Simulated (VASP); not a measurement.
# GW on CaO (Lime), part 3 of 5

Aim: the quasiparticle gap of CaO (Lime), and what it costs to get it. The cell is of the rock-salt type, one of the forms listed for this formula. The start is a cell from a database of measured crystal structures.

VASP 6.6.1, plane waves and PAW; the level of theory is named at each step.

So far, quasiparticle gap on the mesh (eV): step 4 (evGW0) 6.45. Also gap on the k-mesh (eV): step 3 (empty bands, functional PBE) 3.65.

### 5. evGW

This step: evGW on PBE; plane waves and PAW (Ca_sv_GW, O_GW) (VASP 6.6.1).

The levels are updated in both G and W; wider gaps weaken the screening and open the gap further.

Contents of INCAR:

```
SYSTEM = CaO
PREC = Accurate
ENCUT = 440
ISMEAR = 0
SIGMA = 0.01
LREAL = .FALSE.
GGA = PE
NBANDS = 184
ALGO = EVGW
NELMGW = 4
ENCUTGW = 200
NOMEGA = 64
PRECFOCK = Fast
NBANDSGW = 16
LWAVE = .FALSE.
LCHARG = .FALSE.
```

Contents of POSCAR:

```
CaO
1.0
    0.0000000000      2.4065000000      2.4065000000
    2.4065000000      0.0000000000      2.4065000000
    2.4065000000      2.4065000000      0.0000000000
Ca O
1 1
Direct
    0.0000000000      0.0000000000      0.0000000000
    0.5000000000      0.5000000000      0.5000000000
```

Contents of KPOINTS:

```
Automatic mesh
0
Gamma
4 4 4
0 0 0
```

Potentials, in the order of the species: Ca_sv_GW and O_GW (PBE family, release 64).

On the command line:

```
> mpirun -np 8 vasp_std
```

The program printed:

```text
[banner, memory and clock lines left out]
running    8 mpi-ranks, on    1 nodes
 distrk:  each k-point on    8 cores,    1 groups
 distr:  one band on    1 cores,    8 groups

 POSCAR found type information on POSCAR CaO
 POSCAR found :  2 types and       2 ions
 [... a notice as in an earlier step ...]

 [... a notice as in an earlier step ...]

 LDA part: xc-table for (Slater+PW92), standard interpolation
 found WAVECAR, reading the header
 POSCAR, INCAR and KPOINTS ok, starting setup
 FFT: planning ... GRIDC
 FFT: planning ... GRID_SOFT
 FFT: planning ... GRID
 reading WAVECAR
 the WAVECAR file was read successfully
 initial charge from wavefunction
 available memory per node:    140.70 GB, setting MAXMEM to    144076

 The Fermi energy was updated, please check that it is located mid-gap
 values below the HOMO (VB) or above the LUMO (CB) will cause erroneous energies
 E-fermi :   6.4197

 calculate exact exchange contribution
 the WAVEDER file was read successfully
energies w=
    0.000    0.000    0.980    0.000    1.957    0.000    2.930    0.000
    3.897    0.000    4.856    0.000    5.805    0.000    6.743    0.000
    7.669    0.000    8.583    0.000    9.485    0.000   10.374    0.000
   11.251    0.000   12.116    0.000   12.971    0.000   13.815    0.000
   14.651    0.000   15.479    0.000   16.300    0.000   17.117    0.000
   17.931    0.000   18.743    0.000   19.555    0.000   20.370    0.000
   21.188    0.000   22.013    0.000   22.846    0.000   23.690    0.000
   24.547    0.000   25.420    0.000   26.312    0.000   27.226    0.000
   28.166    0.000   29.135    0.000   30.139    0.000   31.181    0.000
   32.267    0.000   33.404    0.000   34.598    0.000   35.858    0.000
   37.192    0.000   38.611    0.000   40.130    0.000   41.760    0.000
   43.522    0.000   45.435    0.000   47.524    0.000   49.822    0.000
   52.365    0.000   55.201    0.000   58.389    0.000   62.004    0.000
   66.145    0.000   70.940    0.000   76.563    0.000   83.252    0.000
   91.343    0.000  101.330    0.000  113.963    0.000  130.438    0.000
  152.801    0.000  184.843    0.000  234.487    0.000  321.521    0.000
 responsefunction array rank=     192
 LDA part: xc-table for (Slater+PW92), standard interpolation

 min. memory requirement per mpi rank    111.2 MB, per node    889.4 MB

 allocating   8 responsefunctions rank=   192
 shmem allocating  64 responsefunctions rank=   192
 response function shared by NCSHMEM nodes    1
 Doing            8  frequencies on each core in blocks of           64
NQ=   1    0.0000    0.0000    0.0000,
|.........|.........|.........|.........|.........|.........|.........|.........
 performed        227000 updates of chi_q(r,r)
 total number of BLAS operations         51.94 Gflops
NQ=   2    0.2500    0.0000    0.0000,
|.........|.........|.........|.........|.........|.........|.........|.........
 performed        666000 updates of chi_q(r,r)
 total number of BLAS operations        162.04 Gflops
NQ=   3    0.5000    0.0000    0.0000,
|.........|.........|.........|.........|.........|.........|.........|.........
 performed        999000 updates of chi_q(r,r)
 total number of BLAS operations        248.44 Gflops
NQ=   4    0.2500    0.2500    0.0000,
|.........|.........|.........|.........|.........|.........|.........|.........
 performed       1397000 updates of chi_q(r,r)
 total number of BLAS operations        349.34 Gflops
NQ=   5    0.5000    0.2500    0.0000,
|.........|.........|.........|.........|.........|.........|.........|.........
 performed       1930000 updates of chi_q(r,r)
 total number of BLAS operations        493.84 Gflops
NQ=   6   -0.2500    0.2500    0.0000,
|.........|.........|.........|.........|.........|.........|.........|.........
 performed       2404000 updates of chi_q(r,r)
 total number of BLAS operations        616.86 Gflops
NQ=   7    0.5000    0.5000    0.0000,
|.........|.........|.........|.........|.........|.........|.........|.........
 performed       2713000 updates of chi_q(r,r)
 total number of BLAS operations        706.32 Gflops
NQ=   8   -0.2500    0.5000    0.2500,
|.........|.........|.........|.........|.........|.........|.........|.........
 performed       3116000 updates of chi_q(r,r)
 total number of BLAS operations        806.43 Gflops
 resolving degeneracies of screened two electron integrals

 calculate QP shifts <psi_nk| G(iteration)W_0 |psi_nk>: iteration 1
 allocating   8 responsefunctions rank=   192
 shmem allocating  64 responsefunctions rank=   192
 response function shared by NCSHMEM nodes    1
 Doing            8  frequencies on each core in blocks of           64
NQ=   1    0.0000    0.0000    0.0000,
|.........|.........|.........|.........|.........|.........|.........|.........
 performed        227000 updates of chi_q(r,r)
 total number of BLAS operations         51.94 Gflops
NQ=   2    0.2500    0.0000    0.0000,
|.........|.........|.........|.........|.........|.........|.........|.........
 performed        666000 updates of chi_q(r,r)
 total number of BLAS operations        162.04 Gflops
NQ=   3    0.5000    0.0000    0.0000,
|.........|.........|.........|.........|.........|.........|.........|.........
 performed        999000 updates of chi_q(r,r)
 total number of BLAS operations        248.44 Gflops
NQ=   4    0.2500    0.2500    0.0000,
|.........|.........|.........|.........|.........|.........|.........|.........
 performed       1397000 updates of chi_q(r,r)
 total number of BLAS operations        349.34 Gflops
NQ=   5    0.5000    0.2500    0.0000,
|.........|.........|.........|.........|.........|.........|.........|.........
 performed       1930000 updates of chi_q(r,r)
 total number of BLAS operations        493.84 Gflops
NQ=   6   -0.2500    0.2500    0.0000,
|.........|.........|.........|.........|.........|.........|.........|.........
 performed       2404000 updates of chi_q(r,r)
 total number of BLAS operations        616.86 Gflops
NQ=   7    0.5000    0.5000    0.0000,
|.........|.........|.........|.........|.........|.........|.........|.........
 performed       2713000 updates of chi_q(r,r)
 total number of BLAS operations        706.32 Gflops
NQ=   8   -0.2500    0.5000    0.2500,
|.........|.........|.........|.........|.........|.........|.........|.........
 performed       3116000 updates of chi_q(r,r)
 total number of BLAS operations        806.43 Gflops
 resolving degeneracies of screened two electron integrals

 calculate QP shifts <psi_nk| G(iteration)W_0 |psi_nk>: iteration 2
 allocating   8 responsefunctions rank=   192
 shmem allocating  64 responsefunctions rank=   192
 response function shared by NCSHMEM nodes    1
 Doing            8  frequencies on each core in blocks of           64
NQ=   1    0.0000    0.0000    0.0000,
|.........|.........|.........|.........|.........|.........|.........|.........
 performed        227000 updates of chi_q(r,r)
 total number of BLAS operations         51.94 Gflops
NQ=   2    0.2500    0.0000    0.0000,
|.........|.........|.........|.........|.........|.........|.........|.........
 performed        666000 updates of chi_q(r,r)
 total number of BLAS operations        162.04 Gflops
NQ=   3    0.5000    0.0000    0.0000,
|.........|.........|.........|.........|.........|.........|.........|.........
 performed        999000 updates of chi_q(r,r)
 total number of BLAS operations        248.44 Gflops
NQ=   4    0.2500    0.2500    0.0000,
|.........|.........|.........|.........|.........|.........|.........|.........
 performed       1397000 updates of chi_q(r,r)
 total number of BLAS operations        349.34 Gflops
NQ=   5    0.5000    0.2500    0.0000,
|.........|.........|.........|.........|.........|.........|.........|.........
 performed       1930000 updates of chi_q(r,r)
 total number of BLAS operations        493.84 Gflops
NQ=   6   -0.2500    0.2500    0.0000,
|.........|.........|.........|.........|.........|.........|.........|.........
 performed       2404000 updates of chi_q(r,r)
 total number of BLAS operations        616.86 Gflops
NQ=   7    0.5000    0.5000    0.0000,
|.........|.........|.........|.........|.........|.........|.........|.........
 performed       2713000 updates of chi_q(r,r)
 total number of BLAS operations        706.32 Gflops
NQ=   8   -0.2500    0.5000    0.2500,
|.........|.........|.........|.........|.........|.........|.........|.........
 performed       3116000 updates of chi_q(r,r)
 total number of BLAS operations        806.43 Gflops
 resolving degeneracies of screened two electron integrals

 calculate QP shifts <psi_nk| G(iteration)W_0 |psi_nk>: iteration 3
 allocating   8 responsefunctions rank=   192
 shmem allocating  64 responsefunctions rank=   192
 response function shared by NCSHMEM nodes    1
 Doing            8  frequencies on each core in blocks of           64
NQ=   1    0.0000    0.0000    0.0000,
|.........|.........|.........|.........|.........|.........|.........|.........
 performed        227000 updates of chi_q(r,r)
 total number of BLAS operations         51.94 Gflops
NQ=   2    0.2500    0.0000    0.0000,
|.........|.........|.........|.........|.........|.........|.........|.........
 performed        666000 updates of chi_q(r,r)
 total number of BLAS operations        162.04 Gflops
NQ=   3    0.5000    0.0000    0.0000,
|.........|.........|.........|.........|.........|.........|.........|.........
 performed        999000 updates of chi_q(r,r)
 total number of BLAS operations        248.44 Gflops
NQ=   4    0.2500    0.2500    0.0000,
|.........|.........|.........|.........|.........|.........|.........|.........
 performed       1397000 updates of chi_q(r,r)
 total number of BLAS operations        349.34 Gflops
NQ=   5    0.5000    0.2500    0.0000,
|.........|.........|.........|.........|.........|.........|.........|.........
 performed       1930000 updates of chi_q(r,r)
 total number of BLAS operations        493.84 Gflops
NQ=   6   -0.2500    0.2500    0.0000,
|.........|.........|.........|.........|.........|.........|.........|.........
 performed       2404000 updates of chi_q(r,r)
 total number of BLAS operations        616.86 Gflops
NQ=   7    0.5000    0.5000    0.0000,
|.........|.........|.........|.........|.........|.........|.........|.........
 performed       2713000 updates of chi_q(r,r)
 total number of BLAS operations        706.32 Gflops
NQ=   8   -0.2500    0.5000    0.2500,
|.........|.........|.........|.........|.........|.........|.........|.........
 performed       3116000 updates of chi_q(r,r)
 total number of BLAS operations        806.43 Gflops
 resolving degeneracies of screened two electron integrals

 calculate QP shifts <psi_nk| G(iteration)W_0 |psi_nk>: iteration 4
 entering main loop
```

Wall time 40 s (8 MPI ranks of Intel Xeon Platinum 8559C (Emerald Rapids), shared host); peak memory 1.5 GiB; 5.2 min of CPU time.

From OUTCAR (step 5):

```text
   NELECT =      16.0000    total number of electrons

 E-fermi :   6.4197

 QP shifts <psi_nk| G(iteration)W_0 |psi_nk>: iteration 2
 k-point   1 :       0.0000    0.0000    0.0000
  band No. old QP-enery  QP-energies   sigma(KS)   T+V_ion+V_H  V^pw_x(r,r')   Z            occupation Imag(sigma)
    ...
      5     -12.7465     -13.8524     -22.6052       8.2895     -30.6791       0.7048       2.0000       0.7584
      6       3.5615       3.0445     -20.8352      23.7424     -24.4870       0.7902       2.0000       0.1093
      7       3.5615       3.0445     -20.8352      23.7424     -24.4870       0.7902       2.0000       0.1093
      8       3.5615       3.0445     -20.8352      23.7424     -24.4870       0.7902       2.0000       0.1093
      9       9.8942      10.1912      -9.8392      20.0804      -6.1390       0.8559       0.0000      -0.0769
     10      12.6847      13.2676     -11.0527      24.4326      -6.5519       0.8384       0.0000      -0.1098
     11      12.6847      13.2676     -11.0527      24.4326      -6.5519       0.8384       0.0000      -0.1098
     12      12.6847      13.2676     -11.0527      24.4326      -6.5519       0.8384       0.0000      -0.1098
    ...

 k-point   2 :       0.2500    0.0000    0.0000
  band No. old QP-enery  QP-energies   sigma(KS)   T+V_ion+V_H  V^pw_x(r,r')   Z            occupation Imag(sigma)
    ...
      5     -12.1826     -13.2203     -23.3693       9.7826     -30.8430       0.7391       2.0000       0.7201
      6       1.8645       1.2870     -18.4816      19.6162     -21.9682       0.7912       2.0000       0.1217
      7       2.8875       2.3517     -19.9867      22.1957     -23.5819       0.7897       2.0000       0.1128
      8       2.8875       2.3517     -19.9867      22.1957     -23.5819       0.7897       2.0000       0.1128
      9      12.4159      12.9464     -10.8574      23.9060      -6.5402       0.8385       0.0000      -0.1051
     10      12.2757      12.6510     -11.6191      24.3436      -7.8658       0.8363       0.0000      -0.0851
     11      13.8140      14.4672     -11.7130      26.3125      -7.0203       0.8316       0.0000      -0.1274
     12      13.8140      14.4672     -11.7130      26.3125      -7.0203       0.8316       0.0000      -0.1274
    ...

 QP shifts <psi_nk| G(iteration)W_0 |psi_nk>: iteration 3
 k-point   1 :       0.0000    0.0000    0.0000
  band No. old QP-enery  QP-energies   sigma(KS)   T+V_ion+V_H  V^pw_x(r,r')   Z            occupation Imag(sigma)
    ...
      5     -13.8524     -14.3093     -22.7681       8.2895     -30.6791       0.7296       2.0000       0.7556
      6       3.0445       2.8484     -20.9418      23.7424     -24.4870       0.8037       2.0000       0.0986
      7       3.0445       2.8484     -20.9418      23.7424     -24.4870       0.8037       2.0000       0.0986
      8       3.0445       2.8484     -20.9418      23.7424     -24.4870       0.8037       2.0000       0.0986
      9      10.1912      10.2973      -9.7668      20.0804      -6.1390       0.8672       0.0000      -0.0702
     10      13.2676      13.4405     -10.9623      24.4326      -6.5519       0.8528       0.0000      -0.0977
     11      13.2676      13.4405     -10.9623      24.4326      -6.5519       0.8528       0.0000      -0.0977
     12      13.2676      13.4405     -10.9623      24.4326      -6.5519       0.8528       0.0000      -0.0977
    ...

 QP shifts <psi_nk| G(iteration)W_0 |psi_nk>: iteration 4
 k-point   1 :       0.0000    0.0000    0.0000
  band No. old QP-enery  QP-energies   sigma(KS)   T+V_ion+V_H  V^pw_x(r,r')   Z            occupation Imag(sigma)
    ...
      5     -14.3093     -14.4582     -22.7995       8.2895     -30.6791       0.7417       2.0000       0.7546
      6       2.8484       2.7830     -20.9748      23.7424     -24.4870       0.8087       2.0000       0.0952
      7       2.8484       2.7830     -20.9748      23.7424     -24.4870       0.8087       2.0000       0.0952
      8       2.8484       2.7830     -20.9748      23.7424     -24.4870       0.8087       2.0000       0.0952
      9      10.2973      10.3313      -9.7439      20.0804      -6.1390       0.8686       0.0000      -0.0702
     10      13.4405      13.4925     -10.9315      24.4326      -6.5519       0.8573       0.0000      -0.0951
     11      13.4405      13.4925     -10.9315      24.4326      -6.5519       0.8573       0.0000      -0.0951
     12      13.4405      13.4925     -10.9315      24.4326      -6.5519       0.8573       0.0000      -0.0951
    ...

[... 16 parts as in an earlier step ...]

[... 22 further parts left out ...]
```

This step gave:

* quasiparticle gap on the mesh: 7.274 eV
* smallest direct quasiparticle gap on the mesh: 7.548 eV

QP gap by iteration, by row:

| iteration | gap (eV) | direct gap (eV) |
| --- | --- | --- |
| 1 | 5.913 | 6.333 |
| 2 | 6.848 | 7.147 |
| 3 | 7.17 | 7.449 |
| 4 | 7.274 | 7.548 |

GW takes the gap from 3.647 to 7.274 eV. That is +825 meV against evGW0 on PBE. The last pass still moved it by +103 meV. The value holds for 184 bands, ENCUTGW = 200 eV and this mesh, and isn't shown to be converged in them.

### A fault in the set-up: too few frequencies

The main run discussed here is from an earlier part, so its input isn't shown above.

VASP gave no warning about it, but the frequency grid of the run of evGW0 on PBE for CaO with 184 bands and a gap of 6.448 eV is coarse. The input set NOMEGA = 64 and nothing else about the grid, which reaches 322 eV with a spacing of 0.89 eV near 10 eV. Unless CSHIFT is set, fewer frequencies also mean a wider broadening of the response, and a wide broadening shifts the quasiparticle levels.

The cure is more frequencies, with the end of the grid's dense part (OMEGAMAX) set by hand. CSHIFT is fixed as well, or the broadening would change with every grid. After a fresh ground state and empty bands, the GW step runs with these changes:

```diff
-NOMEGA = 64
+NOMEGA = 384
+MAXMEM = 1400
+OMEGAMAX = 30
+CSHIFT = 0.2
```

MAXMEM only caps each rank's memory. Started by `mpirun -np 8 vasp_std`, it gives these band edges in OUTCAR:

```text
 k-point   1 :       0.0000    0.0000    0.0000
  band No. old QP-enery  QP-energies   sigma(KS)   T+V_ion+V_H  V^pw_x(r,r')   Z            occupation Imag(sigma)
    ...
      8       3.3031       3.2924     -20.4536      23.7424     -24.4870       0.7482       2.0000       0.0408
    ...
 k-point   7 :       0.5000    0.5000    0.0000
  band No. old QP-enery  QP-energies   sigma(KS)   T+V_ion+V_H  V^pw_x(r,r')   Z            occupation Imag(sigma)
    ...
      9       9.6968       9.7012      -9.8036      19.5056      -5.5867       0.8300       0.0000      -0.0390
```

All runs of the test:

| run | NOMEGA | OMEGAMAX (eV) | CSHIFT (eV) | spacing near 10 eV (eV) | gap (eV) | wall time |
| --- | --- | --- | --- | --- | --- | --- |
| first run | 64 | default | default | 0.89 | 6.448 | 47 s |
| the same again | 64 | default | default | 0.89 | 6.448 | 79 s |
| test | 192 | 30 | 0.4 | 0.30 | 6.432 | 1.8 min |
| test | 192 | 30 | 0.2 | 0.30 | 6.416 | 1.7 min |
| rerun | 384 | 30 | 0.2 | 0.15 | 6.409 | 2.7 min |

Doubling the grid from 192 to 384 points moves the gap by 7 meV. Halving the broadening from 0.4 to 0.2 eV moves it by 16 meV. So the frequency integration is now good to about 0.02 eV. The first run was on 8 MPI ranks of Intel Xeon Platinum 8559C (Emerald Rapids), shared host. The new runs used another build of VASP 6.6.1, on 8 MPI ranks of AMD EPYC (Zen 4) in a virtual machine, shared host.

Each of these GW runs was repeated in this way:

| run | first gap (eV) | rerun (eV) | change (eV) | direct gap (eV) | NOMEGA | last doubling (eV) | wall time, on various hosts |
| --- | --- | --- | --- | --- | --- | --- | --- |
| evGW0 on PBE | 6.448 | 6.409 | -0.039 | 6.757 → 6.720 | 64 → 384 | -0.007 | 47 s (8 ranks) → 2.7 min (8 ranks) |
| evGW on PBE (step 5) | 7.274 | 7.255 | -0.018 | 7.548 → 7.527 | 64 → 384 | -0.009 | 40 s (8 ranks) → 3.2 min (8 ranks) |

The gaps move by -0.039 to -0.018 eV. The reruns' values replace the first ones, but for the doubts below. Any other number above that rests on the quasiparticle levels is still that of the coarse grid. The reruns keep the bands, response cutoff and k mesh of the first, so they say nothing about convergence in those.

- EvGW on PBE (step 5). The last of its 4 passes still moves the gap by 0.10 eV, so it hasn't reached self-consistency.

(Continued in part 4 of 5.)

[Lines on the potential files, build, host, timing and source positions are cut from VASP's logs without a mark.]

[Logs are printed without paths, hosts, clocks, repeated set-up lines and the standing remarks that a program may print on its own settings, such as how far it seeks lower states.]

[Hosts, paths, dates, database ids (printed as entryN), source tags and the programs' standing remarks are cut or masked in the printed files.]

[Pressures printed for these runs are not shown converged in the cutoff: they can be off by several GPa and have the wrong sign.]
